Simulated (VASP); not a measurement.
Wanted: the native input for a VASP 6.6.1 run.

```
Task                            : G0W0 quasiparticle levels
Functional                      : PBEsol
Potentials or basis             : VASP PAW PBE potentials, release 64 (Ga_d_GW, As_GW)
Cutoff                          : 500 eV
k mesh                          : 4 × 4 × 4
Occupations                     : gaussian, width 0.01 eV
Spin                            : no spin polarisation
Dipole correction               : no
GW scheme                       : G0W0
GW iterations                   : 1
Cutoff of the response function : 180
Frequency points                : 96
Empty bands                     : 247
Further INCAR settings          : ALGO = EVGW0; EDIFF = 1e-08; NBANDS = 256
```

GaAs:

```
Ga As
1.0
    -0.01444    2.81586    2.84215
     2.81586   -0.01444    2.84215
     2.80142    2.80142    0.00000
Ga As
1 1
Direct
  0.99928 0.99928 0.00072
  0.25072 0.25072 0.24928
```

The input as run:

POSCAR

```
GaAs
1.0
   -0.0144416955      2.8158585216      2.8421481567
    2.8158585216     -0.0144416955      2.8421481567
    2.8014168261      2.8014168261      0.0000000000
Ga As
1 1
Direct
   -0.0007236732     -0.0007236732      0.0007236732
    0.2507236732      0.2507236732      0.2492763268
```

INCAR.step1

```
  ALGO = Normal
  EDIFF = 1E-8
  ENCUT = 500
  GGA = PS
  ISMEAR = 0
  LASPH = True
  LCHARG = False
  LREAL = False
  LWAVE = True
  NELM = 80
  PREC = Accurate
  SIGMA = 0.01
```

INCAR.step2

```
  ALGO = Exact
  EDIFF = 1E-8
  ENCUT = 500
  GGA = PS
  ISMEAR = 0
  ISTART = 1
  LASPH = True
  LCHARG = False
  LOPTICS = True
  LREAL = False
  LWAVE = True
  NBANDS = 256
  NELM = 1
  PREC = Accurate
  SIGMA = 0.01
```

INCAR.step3

```
  ALGO = EVGW0
  EDIFF = 1E-8
  ENCUT = 500
  ENCUTGW = 180.0
  GGA = PS
  ISMEAR = 0
  ISTART = 1
  LASPH = True
  LCHARG = False
  LREAL = False
  LWAVE = False
  NBANDS = 256
  NBANDSGW = 17
  NELMGW = 1
  NOMEGA = 96
  OMEGAMAX = 20
  PREC = Accurate
  PRECFOCK = Fast
  SIGMA = 0.01
```

KPOINTS

```
k-points
0
Gamma
  4 4 4
```

Potentials or basis: VASP PAW PBE potentials, release 64 (Ga_d_GW, As_GW).

The run is started by

```console
$ cat potpaw_PBE.64/Ga_d_GW/POTCAR potpaw_PBE.64/As_GW/POTCAR > POTCAR
$ cp INCAR.step1 INCAR
$ mpirun -np 1 vasp_std > vasp.out
$ cp INCAR.step2 INCAR
$ mpirun -np 1 vasp_std > vasp.out
$ cp INCAR.step3 INCAR
$ mpirun -np 1 vasp_std > vasp.out
```

Results of the run:

| Quantity | Value |
| --- | --- |
| Quasiparticle gap | 1.29 eV |
| Least direct quasiparticle gap | 1.29 eV |
| Band gap of the starting levels on the mesh | 0.39 eV |
| Least direct gap of the starting levels on the mesh | 0.39 eV |

Caveat: the k points lie up to 0.48 Å⁻¹ apart; screening cutoff and mesh are small and nothing is extrapolated, so the quasiparticle values aren't converged.

Run time: 11 min on 1 thread of Intel Xeon 8259CL, with other jobs on the host, peak memory 0.73 GiB.

A second look at the settings:

The output of the VASP run above holds a warning:

```
Automatic setting of frequency mesh for GW failed. Frequency mesh
properly not suitable for determining QP energies. Consider
increasing number of kpoints.
```

The frequency grid, with NOMEGA = 96 and OMEGAMAX = 20, is too coarse for a Kohn–Sham gap of 0.39 eV. The warning speaks of k-points, but it appears when OMEGAMAX/NOMEGA is more than about half the Kohn–Sham gap, and a denser frequency grid ends it on the same k mesh.

The run was repeated with this line in the INCAR, and nothing else changed:

```
NOMEGA = 192
```

The warning no longer appears. A third run, with NOMEGA = 288, tests whether that is enough.

|  | first run | second run | third run |
| --- | --- | --- | --- |
| quasiparticle gap (eV) | 1.29 | 1.27 | 1.27 |

Here the coarse grid did little harm: the three gaps lie within 0.02 eV. That could only be known by checking. The k mesh, the bands and the response cutoff are unchanged, so this says nothing about their convergence.

All runs used VASP 6.6.1, the later ones in a build with local bug fixes that don't change this comparison. The second took 11 min on one core of an Intel Xeon 6975P-C, on a shared host.
